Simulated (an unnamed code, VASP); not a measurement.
# AlAs: VASP beside the unnamed code, part 3 of 3

Aim: how closely do two programs agree when they are given the same cell, functional and k mesh? The cell is taken from a series of runs on this material, whose earlier steps may have relaxed, scaled, displaced or heated it; both programs get it as it stands.

VASP 6.6.1 and the unnamed code.

So far: The starting structure; the unnamed code: zone-centre phonons, LDA; VASP: zone-centre phonons, LDA.

## 3. VASP: zone-centre phonons, LDA (continued)

Level of this step: LDA; plane waves and PAW (Al, As) (VASP).

Numbers of over 12 decimals in the logs are rounded to 6 here.

OUTCAR, selected parts (step 3):

```text
ion  position               nearest neighbor table
   1  0.000  0.000  0.000-   2 2.44   2 2.44   2 2.44   2 2.44
   2  0.250  0.250  0.250-   1 2.44   1 2.44   1 2.44   1 2.44

  LATTYP: Found a face centered cubic cell.
 ALAT       =     5.6402752112

 Subroutine GETGRP returns: Found 24 space group operations
 (whereof 24 operations were pure point group operations)

The static configuration has the point symmetry T_d .

 Found      8 irreducible k-points:

   k-points           NKPTS =      8   k-points in BZ     NKDIM =      8   number of bands    NBANDS=     10

   dimension x,y,z NGX =    30 NGY =   30 NGZ =   30
   dimension x,y,z NGXF=    60 NGYF=   60 NGZF=   60

   ENCUT  =  500.0 eV  36.75 Ry    6.06 a.u.   7.27  7.27  7.27*2*pi/ulx,y,z

   NELECT =       8.0000    total number of electrons

 k-points in reciprocal lattice and weights: Automatic mesh
   0.00000000  0.00000000  0.00000000       0.016
   0.25000000  0.00000000  0.00000000       0.125
   0.50000000  0.00000000  0.00000000       0.062
   0.25000000  0.25000000  0.00000000       0.094
   0.50000000  0.25000000  0.00000000       0.375
  -0.25000000  0.25000000  0.00000000       0.188
   0.50000000  0.50000000  0.00000000       0.047
  -0.25000000  0.50000000  0.25000000       0.094

 average (electrostatic) potential at core
       1 -74.2965       2 -52.8192

  Total        0.0435380      0.0435380      0.0435380     -0.0000000     -0.0000000      0.0000000
  in kB        1.5550275      1.5550275      1.5550275     -0.0000000     -0.0000000      0.0000000
  external PRESSURE =       1.5550275 kB  Pullay stress =       0.0000000 kB

  energy-cutoff  :      500.00
  volume of cell :       44.86
      direct lattice vectors                 reciprocal lattice vectors
     0.000000000  2.820137606  2.820137606    -0.177296313  0.177296313  0.177296313
     2.820137606  0.000000000  2.820137606     0.177296313 -0.177296313  0.177296313
     2.820137606  2.820137606  0.000000000     0.177296313  0.177296313 -0.177296313

 POSITION                                       TOTAL-FORCE (eV/Angst)
 -----------------------------------------------------------------------------------
      0.00000      0.00000      0.00000        -0.000000      0.000000     -0.000000
      1.41007      1.41007      1.41007         0.000000     -0.000000      0.000000
 -----------------------------------------------------------------------------------
    total drift:                               -0.000000     -0.000000     -0.000000

 MACROSCOPIC STATIC DIELECTRIC TENSOR (including local field effects in DFT)
 ------------------------------------------------------
          16.420981    -0.000000     0.000000
           0.000000    16.420981     0.000000
           0.000000    -0.000000    16.420981
 ------------------------------------------------------

 PIEZOELECTRIC TENSOR (including local field effects)  for field in x, y, z        (C/m^2)
          XX          YY          ZZ          XY          YZ          ZX
  --------------------------------------------------------------------------------
  x    -0.00000     0.00000     0.00000    -0.00000    -0.79370    -0.00000
  y     0.00000    -0.00000     0.00000    -0.00000     0.00000    -0.79370
  z     0.00000     0.00000    -0.00000    -0.79370     0.00000    -0.00000

 BORN EFFECTIVE CHARGES (including local field effects) (in |e|, cummulative output)
 ---------------------------------------------------------------------------------
 ion    1
    1     2.67405    -0.00000    -0.00000
    2     0.00000     2.67405    -0.00000
    3    -0.00000     0.00000     2.67405
 ion    2
    1    -2.67405     0.00000     0.00000
    2    -0.00000    -2.67405     0.00000
    3     0.00000     0.00000    -2.67405

 Eigenvectors and eigenvalues of the dynamical matrix
 ----------------------------------------------------

   1 f  =   10.777587 THz    67.717577 2PiTHz  359.501607 cm-1    44.572499 meV
             X         Y         Z           dx          dy          dz
      0.000000  0.000000  0.000000     0.000000    0.857375    0.000000
      1.410069  1.410069  1.410069     0.000000   -0.514693    0.000000

   2 f  =   10.777587 THz    67.717577 2PiTHz  359.501607 cm-1    44.572499 meV
             X         Y         Z           dx          dy          dz
      0.000000  0.000000  0.000000     0.857375    0.000000    0.000000
      1.410069  1.410069  1.410069    -0.514693    0.000000    0.000000

   3 f  =   10.777587 THz    67.717577 2PiTHz  359.501607 cm-1    44.572499 meV
             X         Y         Z           dx          dy          dz
      0.000000  0.000000  0.000000     0.000000    0.000000    0.857375
      1.410069  1.410069  1.410069     0.000000    0.000000   -0.514693

   4 f/i=    0.001676 THz     0.010528 2PiTHz    0.055893 cm-1     0.006930 meV
             X         Y         Z           dx          dy          dz
      0.000000  0.000000  0.000000    -0.514693    0.000000    0.000000
      1.410069  1.410069  1.410069    -0.857375    0.000000    0.000000

   5 f/i=    0.001676 THz     0.010528 2PiTHz    0.055893 cm-1     0.006930 meV
             X         Y         Z           dx          dy          dz
      0.000000  0.000000  0.000000     0.000000   -0.514693    0.000000
      1.410069  1.410069  1.410069     0.000000   -0.857375    0.000000

   6 f/i=    0.001676 THz     0.010528 2PiTHz    0.055893 cm-1     0.006930 meV
             X         Y         Z           dx          dy          dz
      0.000000  0.000000  0.000000     0.000000    0.000000   -0.514693
      1.410069  1.410069  1.410069     0.000000    0.000000   -0.857375

 MACROSCOPIC STATIC DIELECTRIC TENSOR IONIC CONTRIBUTION
 ------------------------------------------------------
           3.058942    -0.000000     0.000000
          -0.000000     3.058942    -0.000000
           0.000000    -0.000000     3.058942
 ------------------------------------------------------

 ELASTIC MODULI CONTR FROM IONIC RELAXATION (kBar)
 Direction    XX          YY          ZZ          XY          YZ          ZX
 --------------------------------------------------------------------------------
 XX          -0.0000      0.0000      0.0000      0.0000      0.0000     -0.0000
 YY           0.0000     -0.0000     -0.0000     -0.0000     -0.0000      0.0000
 ZZ           0.0000     -0.0000     -0.0000      0.0000     -0.0000      0.0000
 XY           0.0000     -0.0000      0.0000   -213.7319     -0.0000      0.0000
 YZ           0.0000     -0.0000     -0.0000     -0.0000   -213.7319      0.0000
 ZX          -0.0000      0.0000      0.0000      0.0000      0.0000   -213.7319
 --------------------------------------------------------------------------------

 PIEZOELECTRIC TENSOR IONIC CONTR  for field in x, y, z        (C/m^2)
          XX          YY          ZZ          XY          YZ          ZX
  --------------------------------------------------------------------------------
  x    -0.00000     0.00000     0.00000     0.00000     0.76084    -0.00000
  y     0.00000    -0.00000    -0.00000    -0.00000    -0.00000     0.76084
  z    -0.00000     0.00000    -0.00000     0.76084     0.00000    -0.00000
```

The dielectric response converges more slowly with the mesh than energies do, so tensor and charges may still move on a finer one.

## 4. Comparison

Known differences besides the potentials themselves: fixed occupations in the unnamed code, narrow Gaussian smearing in VASP; VASP's response is taken on the typed mesh, the unnamed code refines its own for the field response alone; the data sets hold 18 valence electrons in the unnamed code (on its default PAW (the set named soft_2) files) and 8 in VASP; the cutoff is 260 eV in the unnamed code and 500 eV in VASP; VASP's log shows a relativistic correction to its local exchange, the unnamed code's none; the unnamed code's log warns that its cutoff lies below the recommended one. Total energies have different zeros and are not compared.

Compared:

```tsv
quantity	unnamed code	VASP	difference
ε∞ xx	9.48	16.42	-42.27 %
ε∞ yy	9.48	16.42	-42.27 %
ε∞ zz	9.48	16.42	-42.27 %
Born charge of Al1 (mean of the diagonal) (e)	2.16	2.67	-0.51
Born charge of As2 (mean of the diagonal) (e)	-2.16	-2.67	+0.51
optical mode 1 to 3 (cm⁻¹)	360.1	359.5	+0.17 %
```

Modes are paired by rising frequency, not by their patterns, so a pair may set unlike modes beside each other; they are those without the splitting of longitudinal modes.

## 5. What the set-up changes

Further runs change the set-up of one program: the unnamed code's method, potentials or start, or VASP's data sets, cutoff or form of LDA. The table gives the unnamed code less VASP for each quantity, since a change that brings one quantity closer may part another.

```tsv
run	ε∞ xx (%)	ε∞ yy (%)	ε∞ zz (%)	optical mode 1 to 3 (%)	Born charge of Al1 (mean of the diagonal) (e)	Born charge of As2 (mean of the diagonal) (e)
as above	-42	-42	-42	0.17	-0.51	0.51
VASP with the data sets Al and As_d and a cutoff of 600 eV	-42	-42	-42	0.77	-0.54	0.54
```

## 6. Results

- difference in ε∞ xx (zone-centre phonons, LDA): -42 %

In words: The difference in ε∞ xx is -42 % (zone-centre phonons, LDA), beyond the 5 % picked in this series as the mark of a large difference. The data sets hold unlike numbers of valence electrons (18 in the unnamed code and 8 in VASP), so part of the differences may come from the potentials. Zone-centre phonons, LDA, VASP with the data sets Al and As_d and a cutoff of 600 eV: the difference in optical mode 1 to 3 goes from 0.17 to 0.77 %. Such differences can come from data sets, numerical settings and the points named under the comparisons, not from the functional's error against experiment.

## A fault in the set-up: too coarse a k mesh for the dielectric tensor

The dielectric tensor of VASP's phonon run of AlAs at LDA with ENCUT = 500 comes from a 4×4×4 mesh. It converges far more slowly with the k mesh than the energy does, because the transitions with the least energy weigh most and often lie in a small part of the zone. VASP doesn't warn of that, so only denser meshes can show it.

The rerun has a denser mesh (without the modes, to save time). Changes to INCAR:

```diff
-IBRION = 8
```

KPOINTS:

```
Automatic mesh
0
Gamma
16 16 16
0 0 0
```

VASP rounds the bands to 16 for these ranks. The runs of the test:

| run | k mesh | ε∞ xx | Born charge xx of the first Al (e) | Born charge xx of the first As (e) |
| --- | --- | --- | --- | --- |
| first run | 4×4×4 | 16.421 | 2.674 | -2.674 |
| the same again | 4×4×4 | 16.421 | 2.674 | -2.674 |
| test | 6×6×6 | 11.328 | 2.250 | -2.250 |
| test | 8×8×8 | 10.022 | 2.157 | -2.157 |
| test | 12×12×12 | 9.518 | 2.130 | -2.130 |
| rerun | 16×16×16 | 9.468 | 2.128 | -2.128 |

The last two rows agree within 0.051 in ε∞ and 0.002 e, so these results are converged in this setting to about that. The first run was on 1 MPI rank of Intel Xeon Platinum 8375C at 2.90GHz (Ice Lake), shared host. The new runs used another build of VASP 6.6.1, on 8 MPI ranks of AMD EPYC (Zen 4) in a virtual machine, shared host.

The same test was made on these other runs of the study:

| run | quantity | first | rerun |
| --- | --- | --- | --- |
| LDA phonon run, Al + As_d, rerun on 16×16×16 | ε∞ xx | 16.405 | 9.455 |

ε∞ xx goes from 16.421 to 9.468 (-42.3 %), the Born charge xx of the first Al goes from 2.674 to 2.128 e (-20.4 %) and the Born charge xx of the first As goes from -2.674 to -2.128 e (-20.4 %). The new values replace the first ones. Whatever else rests on the first run is still printed as it gave it, and may be off too.

Beside the unnamed code, whose run is unchanged and keeps its own mesh (differences are the unnamed code less VASP):

| quantity | unnamed code | VASP, first | VASP, rerun | difference, first | difference, rerun |
| --- | --- | --- | --- | --- | --- |
| ε∞ xx, LDA phonon run, Al + As | 9.480 | 16.421 | 9.468 | -6.941 | +0.012 |
| mean Born charge of the first Al (e), LDA phonon run, Al + As | 2.163 | 2.674 | 2.128 | -0.511 | +0.035 |
| mean Born charge of the first As (e), LDA phonon run, Al + As | -2.163 | -2.674 | -2.128 | +0.511 | -0.035 |

The rerun lies closer to the unnamed code in every row, so VASP's set-up was at least part of the first difference there.

[Lines on the potential files, build, host, timing and source positions are cut from VASP's logs without a mark.]

[Logs are printed without paths, hosts, clocks, repeated set-up lines and the standing remarks that a program may print on its own settings, such as how far it seeks lower states.]

[Hosts, paths, dates, database ids (printed as entryN), source tags and the programs' standing remarks are cut or masked in the printed files.]

[VASP runs that did not converge can be left out without a line of their own.]
